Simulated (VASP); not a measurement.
# ScAlN2 (P4/mmm) in VASP: notebook, part 2 of 2

VASP 6.6.1.

## (3) G0W0 quasiparticle levels, LDA

POSCAR

```
ScAlN2
1.0
    3.0446085499      0.0000000000      0.0000000000
    0.0000000000      3.0446085499      0.0000000000
    0.0000000000      0.0000000000      4.3189807773
Sc N Al
1 2 1
Direct
    0.0000000000      0.0000000000      0.0000000000
    0.0000000000      0.0000000000      0.5000000000
    0.5000000000      0.5000000000      0.0000000000
    0.5000000000      0.5000000000      0.5000000000
```

INCAR.step1

```
ALGO = Normal
EDIFF = 1E-8
ENCUT = 500
ISMEAR = 0
LASPH = T
LCHARG = F
LREAL = F
LWAVE = T
NELM = 60
PREC = Accurate
SIGMA = 0.01
```

INCAR.step2

```
ALGO = Exact
EDIFF = 1E-8
ENCUT = 500
ISMEAR = 0
ISTART = 1
LASPH = T
LCHARG = F
LOPTICS = T
LREAL = F
LWAVE = T
NBANDS = 42
NELM = 1
PREC = Accurate
SIGMA = 0.01
```

INCAR.step3

```
ALGO = EVGW0
EDIFF = 1E-8
ENCUT = 500
ENCUTGW = 60.0
ISMEAR = 0
ISTART = 1
LASPH = T
LCHARG = F
LREAL = F
LWAVE = F
NBANDS = 42
NBANDSGW = 20
NELMGW = 1
NOMEGA = 48
PREC = Accurate
PRECFOCK = Fast
SIGMA = 0.01
```

KPOINTS

```
k-points
0
Gamma
  4 4 2
```

Potentials or basis: VASP PAW LDA potentials, release 64 (Sc_sv_GW, N_GW, Al_GW).

On the command line:

```bash
$ cat potpaw_LDA.64/Sc_sv_GW/POTCAR potpaw_LDA.64/N_GW/POTCAR potpaw_LDA.64/Al_GW/POTCAR > POTCAR
$ cp INCAR.step1 INCAR
$ mpirun -np 1 vasp_std > vasp.out
$ cp INCAR.step2 INCAR
$ mpirun -np 1 vasp_std > vasp.out
$ cp INCAR.step3 INCAR
$ mpirun -np 1 vasp_std > vasp.out
```

OUTCAR:

```text
EDIFF = 1E-8
   ENCUT = 500
   ENCUTGW = 60.0
   ISMEAR = 0
   ISTART = 1
   LASPH = T
   LREAL = F
   NELMGW = 1
   PREC = Accurate
   PRECFOCK = Fast

 ion  position               nearest neighbor table
   1  0.000  0.000  0.000-   3 2.15   3 2.15   3 2.15   3 2.15   2 2.16   2 2.16
   2  0.000  0.000  0.500-   4 2.15   4 2.15   4 2.15   4 2.15   1 2.16   1 2.16
   3  0.500  0.500  0.000-   1 2.15   1 2.15   1 2.15   1 2.15
   4  0.500  0.500  0.500-   2 2.15   2 2.15   2 2.15   2 2.15

  LATTYP: Found a simple tetragonal cell.
 ALAT       =     3.0446085499
 C/A-ratio  =     1.4185668556

  Lattice vectors:

 A1 = (   3.0446085499,   0.0000000000,   0.0000000000)
 A2 = (   0.0000000000,   3.0446085499,   0.0000000000)
 A3 = (   0.0000000000,   0.0000000000,   4.3189807773)

Analysis of symmetry for initial positions (statically):
=====================================================================
 Subroutine PRICEL returns:
 Original cell was already a primitive cell.

 Routine SETGRP: Setting up the symmetry group for a
 simple tetragonal supercell.

 Subroutine GETGRP returns: Found 16 space group operations
[... 130 lines left out ...]
  Fermi-wavevector in a.u.,A,eV,Ry     =   1.380375  2.608531 25.925030  1.905436
  Thomas-Fermi vector in A             =   2.505258
   LORBIT       =      0    0 simple, 1 ext, 2 COOP (PROOUT), +10 PAW based schemes
   GGA     = CA    functional components
   LHFCALC =     T    Hartree Fock is set to
   PRECFOCK=fast      Normal, Fast or Accurate (Low or Medium for compatibility)
   ENCUT4O =  -1.0   cutoff for four orbital integrals eV
   NKREDX  =     1    reduce k-point grid by
   NKREDY  =     1    reduce k-point grid by
   NKREDZ  =     1    reduce k-point grid by
   AEXX    =    1.0000 exact exchange contribution
   HFSCREEN=    0.0000 screening length (either q_TF or 0.3 A-1)
   HFSCREENC=   0.0000 screening length for correlation (either q_TF or 0.3 A-1)
   ENCUTFOCK=  -1.0 apply spherical cutoff to Coloumb kernel
   IVDW    =     0    specifies the selected vdW correction
   LEPSILON=     F    determine dielectric tensor
   LRPA    =     F    only Hartree local field effects (RPA)
   LRPAFORCE           =     F    calculate RPA forces
   ENCUTGW             =  60.0    cutoff for response function in eV
   ENCUTGWSOFT         =  48.0    soft cutoff for Coulomb kernel in GW response function in eV
   ENCUTLF             =  -1.0    cutoff for local field effects
   NELMGW              =     1    number of iterations in solving QP/BSE equation
   NELMHF              =     1    number of iterations in the inner HF iteration
   NKREDLFX            =     1    NKREDLFY  =   1   NKREDLFZ  =   1
 non-spin polarized calculation
 Gauss-broadening in eV      SIGMA  =   0.01
  energy-cutoff  :      500.00
  volume of cell :       40.04
 maximum number of plane-waves:      1032
 NGX is ok and might be reduce to    24
  NGX = 14; NGY = 14; NGZ = 20
   NGX = 11   NGY = 11   NGZ = 15
 maximum number of plane-waves:        56
 NGX is ok and might be reduce to    10

 QP shifts <psi_nk| G(iteration)W_0 |psi_nk>: iteration 1
 for sc-GW calculations column KS-energies equals QP-energies in previous step
 and V_xc(KS)=  KS-energies - (<T + V_ion + V_H > + <T+V_H+V_ion>^1  + <V_x>^1)

 k-point   1 :       0.0000    0.0000    0.0000
  band No.  KS-energies  QP-energies   sigma(KS)   V_xc(KS)     V^pw_x(r,r')   Z            occupation Imag(sigma)

      1     -39.1375     -42.0157     -26.9748     -22.4549     -38.0565       0.6368       2.0000       1.3563
      2     -18.2858     -19.5126     -23.5256     -21.7991     -31.0918       0.7105       2.0000       0.9261
      3     -17.9713     -19.1807     -23.8205     -22.1278     -31.3428       0.7145       2.0000       0.8321
      4     -17.9713     -19.1807     -23.8205     -22.1278     -31.3428       0.7145       2.0000       0.8321
      5      -7.2876      -8.1166     -16.1872     -15.0020     -24.6220       0.6995       2.0000       1.5620
      6      -4.8508      -5.6234     -17.8073     -16.7111     -25.8971       0.7048       2.0000       1.2115
[... 263 lines left out ...]
      6      -3.9929      -4.8134     -18.3272     -17.1938     -26.1215       0.7239       2.0000       1.1128
[... 12 lines left out ...]
     19      17.3381      18.8199      -9.7723     -11.6494      -4.6670       0.7895       0.0000      -0.4353
     20      17.4183      18.8967     -10.4958     -12.3578      -5.8455       0.7939       0.0000      -0.3831
```

OUTCAR.step2:

```text
EDIFF = 1E-8
   ENCUT = 500
   ISMEAR = 0
   ISTART = 1
[... 873 lines left out ...]
  --------------------------------------------------------------------------------------------------------------
     0.00000    49.05771    49.05771    11.48484    -0.00000     0.00000    -0.00000
     1.02600    14.49046    14.49046    12.39138     0.00000     0.00000    -0.00000
     2.05201     5.20283     5.20283    21.00079    -0.00000     0.00000    -0.00000
     3.07801     0.53060     0.53060    12.69707    -0.00000     0.00000    -0.00000
     4.10401     8.88106     8.88106     9.03916    -0.00000     0.00000    -0.00000
     5.13002     1.54625     1.54625     7.01964    -0.00000     0.00000    -0.00000
[... 92 lines left out ...]
   100.54836     0.93273     0.93273     0.93136     0.00000     0.00000     0.00000
   101.57437     0.93416     0.93416     0.93282     0.00000     0.00000     0.00000
```

It took 4.4 min on 1 thread of Intel Xeon 8259CL, shared host; peak memory 0.46 GiB.

What came out:

```yaml
Band_gap_on_the_k_mesh_mean-field_level: 0.47 eV, direct
Quasiparticle_gap: 1.66 eV
Least_direct_quasiparticle_gap: 1.66 eV
```

Mean-field levels at points of the mesh, in eV from the valence-band top:
| k point | band 10 | band 11 | band 12 | band 13 | band 14 | band 15 |
| --- | --- | --- | --- | --- | --- | --- |
| (0.00, 0.00, 0.00) | 0.00 | 0.00 | 0.00 | 0.47 | 2.44 | 3.71 |
| (0.50, 0.00, 0.00) | -2.94 | -1.62 | -1.21 | 4.26 | 4.56 | 5.14 |
| (0.50, 0.50, 0.00) | -1.24 | -1.24 | -0.69 | 1.02 | 1.02 | 2.02 |
| (0.00, 0.00, 0.50) | -2.21 | -0.49 | -0.49 | 0.74 | 4.56 | 5.11 |
| (0.50, 0.00, 0.50) | -2.90 | -1.60 | -1.47 | 4.80 | 4.99 | 5.33 |
| (0.50, 0.50, 0.50) | -2.82 | -2.26 | -2.26 | 3.78 | 3.78 | 5.44 |

Caveat: the k points lie up to 0.73 Å⁻¹ apart; screening cutoff and mesh are small and nothing is extrapolated, so the quasiparticle values aren't converged. A k mesh can miss the band edges.

## (4) G0W0 quasiparticle levels, PBEsol

POSCAR is that of step 3.

INCAR.step1

```
SYSTEM = ScAlN2
ALGO = Normal ; EDIFF = 1E-8
ENCUT = 500 ; GGA = PS
ISMEAR = 0 ; LASPH = .TRUE.
LCHARG = .FALSE. ; LREAL = .FALSE.
LWAVE = .TRUE. ; NELM = 100
PREC = Accurate ; SIGMA = 0.01
```

INCAR.step2

```
SYSTEM = ScAlN2
ALGO = Exact ; EDIFF = 1E-8
ENCUT = 500 ; GGA = PS
ISMEAR = 0 ; ISTART = 1
LASPH = .TRUE. ; LCHARG = .FALSE.
LOPTICS = .TRUE. ; LREAL = .FALSE.
LWAVE = .TRUE. ; NBANDS = 116
NELM = 1 ; PREC = Accurate
SIGMA = 0.01
```

INCAR.step3

```
SYSTEM = ScAlN2
ALGO = EVGW0 ; EDIFF = 1E-8
ENCUT = 500 ; ENCUTGW = 60.0
GGA = PS ; ISMEAR = 0
ISTART = 1 ; LASPH = .TRUE.
LCHARG = .FALSE. ; LREAL = .FALSE.
LWAVE = .FALSE. ; NBANDS = 116
NBANDSGW = 20 ; NELMGW = 1
NOMEGA = 48 ; PREC = Accurate
PRECFOCK = Fast ; SIGMA = 0.01
```

KPOINTS

```
k-points
0
G
  4 4 4
  0 0 0
```

Potentials or basis: VASP PAW PBE potentials, release 64 (Sc_sv_GW, N_GW, Al_GW).

On the command line:

```bash
$ cat potpaw_PBE.64/Sc_sv_GW/POTCAR potpaw_PBE.64/N_GW/POTCAR potpaw_PBE.64/Al_GW/POTCAR > POTCAR
$ cp INCAR.step1 INCAR
$ mpirun -np 1 vasp_std > vasp.out
$ cp INCAR.step2 INCAR
$ mpirun -np 1 vasp_std > vasp.out
$ cp INCAR.step3 INCAR
$ mpirun -np 1 vasp_std > vasp.out
```

OUTCAR:

```text
SYSTEM = ScAlN2
   EDIFF = 1E-8
   ENCUT = 500
   ENCUTGW = 60.0
   GGA = PS
   ISMEAR = 0
   ISTART = 1
   LASPH = .TRUE.
   LREAL = .FALSE.
   NELMGW = 1
   PREC = Accurate
   PRECFOCK = Fast

 ion  position               nearest neighbor table
   1  0.000  0.000  0.000-   3 2.15   3 2.15   3 2.15   3 2.15   2 2.16   2 2.16
   2  0.000  0.000  0.500-   4 2.15   4 2.15   4 2.15   4 2.15   1 2.16   1 2.16
   3  0.500  0.500  0.000-   1 2.15   1 2.15   1 2.15   1 2.15
   4  0.500  0.500  0.500-   2 2.15   2 2.15   2 2.15   2 2.15

  LATTYP: Found a simple tetragonal cell.
 ALAT       =     3.0446085499
 C/A-ratio  =     1.4185668556

  Lattice vectors:

 A1 = (   3.0446085499,   0.0000000000,   0.0000000000)
 A2 = (   0.0000000000,   3.0446085499,   0.0000000000)
 A3 = (   0.0000000000,   0.0000000000,   4.3189807773)

Analysis of symmetry for initial positions (statically):
=====================================================================
 Subroutine PRICEL returns:
 Original cell was already a primitive cell.

 Routine SETGRP: Setting up the symmetry group for a
 simple tetragonal supercell.

 Subroutine GETGRP returns: Found 16 space group operations
 (whereof 16 operations were pure point group operations)
 out of a pool of 16 trial point group operations.

The static configuration has the point symmetry D_4h.

Analysis of symmetry for dynamics (positions and initial velocities):
=====================================================================
 Subroutine PRICEL returns:
 Original cell was already a primitive cell.

 Routine SETGRP: Setting up the symmetry group for a
 simple tetragonal supercell.

 Subroutine GETGRP returns: Found 16 space group operations
 (whereof 16 operations were pure point group operations)
 out of a pool of 16 trial point group operations.

The dynamic configuration has the point symmetry D_4h.

 Subroutine INISYM returns: Found 16 space group operations
 (whereof 16 operations are pure point group operations),
 and found     1 'primitive' translations

----------------------------------------------------------------------------------------

                                     Primitive cell

  volume of cell :      40.0354

  direct lattice vectors                    reciprocal lattice vectors
     3.044608550  0.000000000  0.000000000     0.328449449  0.000000000  0.000000000
     0.000000000  3.044608550  0.000000000     0.000000000  0.328449449  0.000000000
     0.000000000  0.000000000  4.318980777     0.000000000  0.000000000  0.231536108

  length of vectors
     3.044608550  3.044608550  4.318980777     0.328449449  0.328449449  0.231536108

  position of ions in fractional coordinates (direct lattice)
     0.000000000  0.000000000  0.000000000
     0.000000000  0.000000000  0.500000000
     0.500000000  0.500000000  0.000000000
     0.500000000  0.500000000  0.500000000

  ion indices of the primitive-cell ions
   primitive index   ion index
                 1           1
                 2           2
                 3           3
                 4           4

----------------------------------------------------------------------------------------

 KPOINTS: k-points

Automatic generation of k-mesh.
 Grid dimensions read from file:
 generate k-points for:    4    4    4

 Generating k-lattice:

  Cartesian coordinates                     Fractional coordinates (reciprocal lattice)
     0.082112362  0.000000000  0.000000000     0.250000000  0.000000000  0.000000000
     0.000000000  0.082112362  0.000000000     0.000000000  0.250000000  0.000000000
     0.000000000  0.000000000  0.057884027     0.000000000  0.000000000  0.250000000

  Length of vectors
     0.082112362  0.082112362  0.057884027

  Shift w.r.t. Gamma in fractional coordinates (k-lattice)
     0.000000000  0.000000000  0.000000000

 Subroutine IBZKPT returns following result:
 ===========================================

 Found     18 irreducible k-points:

 Following reciprocal coordinates:
            Coordinates               Weight
  0.000000  0.000000  0.000000      1.000000
  0.250000  0.000000  0.000000      4.000000
  0.500000  0.000000  0.000000      2.000000
  0.250000  0.250000  0.000000      4.000000
  0.500000  0.250000  0.000000      4.000000
  0.500000  0.500000  0.000000      1.000000
[... 10 lines left out ...]
  0.500000  0.250000  0.500000      4.000000
  0.500000  0.500000  0.500000      1.000000
   k-points           NKPTS =     18   k-points in BZ     NKDIM =     64   number of bands    NBANDS=    116
   number of dos      NEDOS =    301   number of ions     NIONS =      4
   total plane-waves  NPLWV =  18432
   dimension x,y,z NGX =    24 NGY =   24 NGZ =   32
   dimension x,y,z NGXF=    48 NGYF=   48 NGZF=   64
   ions per type =               1   2   1
   NGX,Y,Z   is equivalent  to a cutoff of  13.10, 13.10, 12.32 a.u.
   NGXF,Y,Z  is equivalent  to a cutoff of  26.21, 26.21, 24.63 a.u.
 SYSTEM =  ScAlN2
   PREC   = accura    normal or accurate (medium, high low for compatibility)
   ISTART =      1    job   : 0-new  1-cont  2-samecut
   ICHARG =      0    charge: 1-file 2-atom 10-const
   ISPIN  =      1    spin polarized calculation?
   LNONCOLLINEAR =      F non collinear calculations
   LSORBIT =      F    spin-orbit coupling
   LASPH  =      T    aspherical Exc in radial PAW
   ENCUT  =  500.0 eV  36.75 Ry    6.06 a.u.   5.55  5.55  7.87*2*pi/ulx,y,z
   NELM   =     60;   NELMIN=  2; NELMDL=  0     # of ELM steps
   EDIFF  = 0.1E-07   stopping-criterion for ELM
   LREAL  =      F    real-space projection
   EDIFFG = 0.1E-06   stopping-criterion for IOM
   NSW    =      0    number of steps for IOM
   IBRION =     -1    ionic relax: 0-MD 1-quasi-New 2-CG
   NFREE  =      0    steps in history (QN), initial steepest desc. (CG)
   ISIF   =      0    stress and relaxation
   ISYM   =      3    0-nonsym 1-usesym 2-fastsym
   POTIM  = 0.5000    time-step for ionic-motion
   TEBEG  =    0.0;   TEEND  =   0.0 temperature during run
   PSTRESS=    0.0 pullay stress
   NELECT =      24.0000    total number of electrons
   NUPDOWN=      -1.0000    fix difference up-down
   EMIN   =  10.00;   EMAX   =-10.00  energy-range for DOS
   EFERMI =   0.00;   METHOD = LEGACY
   ISMEAR =     0;   SIGMA  =   0.01  broadening in eV -4-tet -1-fermi 0-gaus
   EFERMI_NEDOS =   21; number of points for ismear=-14 and -15
   IALGO  =     38    algorithm
   IMIX   =      4    mixing-type and parameters
     AMIX     =   0.40;   BMIX     =  1.00
     AMIX_MAG =   1.60;   BMIX_MAG =  1.00
  volume/ion in A,a.u.               =      10.01        67.54
  Fermi-wavevector in a.u.,A,eV,Ry     =   1.380375  2.608531 25.925030  1.905436
  Thomas-Fermi vector in A             =   2.505258
   LORBIT       =      0    0 simple, 1 ext, 2 COOP (PROOUT), +10 PAW based schemes
   GGA     = PS    functional components
   LHFCALC =     T    Hartree Fock is set to
   PRECFOCK=fast      Normal, Fast or Accurate (Low or Medium for compatibility)
   ENCUT4O =  -1.0   cutoff for four orbital integrals eV
   NKREDX  =     1    reduce k-point grid by
   NKREDY  =     1    reduce k-point grid by
   NKREDZ  =     1    reduce k-point grid by
   AEXX    =    1.0000 exact exchange contribution
   HFSCREEN=    0.0000 screening length (either q_TF or 0.3 A-1)
   HFSCREENC=   0.0000 screening length for correlation (either q_TF or 0.3 A-1)
   ENCUTFOCK=  -1.0 apply spherical cutoff to Coloumb kernel
   IVDW    =     0    specifies the selected vdW correction
   LEPSILON=     F    determine dielectric tensor
   LRPA    =     F    only Hartree local field effects (RPA)
   LRPAFORCE           =     F    calculate RPA forces
   ENCUTGW             =  60.0    cutoff for response function in eV
   ENCUTGWSOFT         =  48.0    soft cutoff for Coulomb kernel in GW response function in eV
   ENCUTLF             =  -1.0    cutoff for local field effects
   NELMGW              =     1    number of iterations in solving QP/BSE equation
   NELMHF              =     1    number of iterations in the inner HF iteration
   NKREDLFX            =     1    NKREDLFY  =   1   NKREDLFZ  =   1
 non-spin polarized calculation
 Gauss-broadening in eV      SIGMA  =   0.01
  energy-cutoff  :      500.00
  volume of cell :       40.04
 maximum number of plane-waves:      1032
 NGX is ok and might be reduce to    24
  NGX = 14; NGY = 14; NGZ = 20
   NGX = 11   NGY = 11   NGZ = 15
 maximum number of plane-waves:        56
 NGX is ok and might be reduce to    10

 QP shifts <psi_nk| G(iteration)W_0 |psi_nk>: iteration 1
 for sc-GW calculations column KS-energies equals QP-energies in previous step
 and V_xc(KS)=  KS-energies - (<T + V_ion + V_H > + <T+V_H+V_ion>^1  + <V_x>^1)

 k-point   1 :       0.0000    0.0000    0.0000
  band No.  KS-energies  QP-energies   sigma(KS)   V_xc(KS)     V^pw_x(r,r')   Z            occupation Imag(sigma)

      1     -39.2973     -42.0518     -26.9594     -22.6886     -38.1375       0.6450       2.0000       1.3253
      2     -18.1979     -19.5659     -23.6675     -21.7670     -31.1308       0.7198       2.0000       0.8978
      3     -17.8959     -19.2533     -23.9825     -22.0955     -31.3785       0.7193       2.0000       0.8223
      4     -17.8959     -19.2533     -23.9825     -22.0955     -31.3785       0.7193       2.0000       0.8223
      5      -7.3704      -8.3511     -16.4086     -15.0158     -24.7228       0.7041       2.0000       1.4574
      6      -4.9471      -5.8491     -18.0207     -16.7414     -25.9889       0.7051       2.0000       1.1313
[... 12 lines left out ...]
     19      16.0428      16.9295     -10.2782     -11.3923      -5.0267       0.7959       0.0000      -0.3190
     20      18.3266      19.1357     -11.8834     -12.8852      -6.3415       0.8077       0.0000      -0.3565
[... 388 lines left out ...]
      1     -39.1815     -41.9943     -27.0718     -22.7917     -38.2146       0.6572       2.0000       1.3026
      2     -18.3330     -19.6989     -23.5538     -21.6567     -31.1030       0.7201       2.0000       0.9377
      3     -18.3330     -19.6989     -23.5538     -21.6567     -31.1030       0.7201       2.0000       0.9377
      4     -18.1294     -19.4667     -23.7028     -21.8478     -31.2038       0.7209       2.0000       0.8359
      5      -5.1758      -6.0575     -17.8644     -16.6099     -25.8929       0.7028       2.0000       1.1616
      6      -4.1557      -5.0810     -18.5169     -17.2366     -26.2102       0.7227       2.0000       1.0284
[... 12 lines left out ...]
     19      17.4953      18.3751     -11.0600     -12.1665      -5.8617       0.7951       0.0000      -0.3678
     20      17.4953      18.3751     -11.0600     -12.1665      -5.8617       0.7951       0.0000      -0.3678
```

It took 26 min on 1 thread of Intel Xeon 8259CL, shared host; peak memory 0.6 GiB.

Results:

| Item | Value |
| --- | --- |
| Band gap on the k mesh, mean-field level | 0.57 eV, direct |
| Quasiparticle gap | 1.63 eV |
| Least direct quasiparticle gap | 1.63 eV |

Caveat: the k points lie up to 0.52 Å⁻¹ apart; screening cutoff and mesh are small and nothing is extrapolated, so the quasiparticle values aren't converged. A k mesh can miss the band edges.

Checking the settings:

There is a warning in the output of some of the VASP runs behind these results:

```
Automatic setting of frequency mesh for GW failed. Frequency mesh
properly not suitable for determining QP energies. Consider
increasing number of kpoints.
```

The frequency grid is too coarse. The warning speaks of k-points, but it appears when OMEGAMAX/NOMEGA is more than about half the Kohn–Sham gap, and a denser frequency grid ends it on the same k mesh.

The runs in the next table were repeated with the change shown and all else as before, and then once more to test whether that is enough. The warning no longer appears. No other runs are compared here.

| run | change | quantity | first run | second run | third run |
| --- | --- | --- | --- | --- | --- |
| ScAlN2, LDA, 4×4×2 mesh | NOMEGA 48 → 144, OMEGAMAX default → 30, then NOMEGA 240 | quasiparticle gap (eV) | 1.66 | 1.44 | 1.39 |
| ScAlN2, PBEsol, 4×4×4 mesh | NOMEGA 48 → 128, OMEGAMAX default → 30, then NOMEGA 224 | quasiparticle gap (eV) | 1.63 | 1.44 | 1.39 |

The first change moves the values by up to 0.22 eV, and the next by up to 0.05 eV, which is a guide to the uncertainty that this setting still leaves. The k mesh, the bands and the response cutoff are unchanged, so this says nothing about their convergence.

All runs used VASP 6.6.1, the later ones in a build with local bug fixes that don't change this comparison. The second runs took 99 s to 5.6 min each on one core of an Intel Xeon, on a shared host.
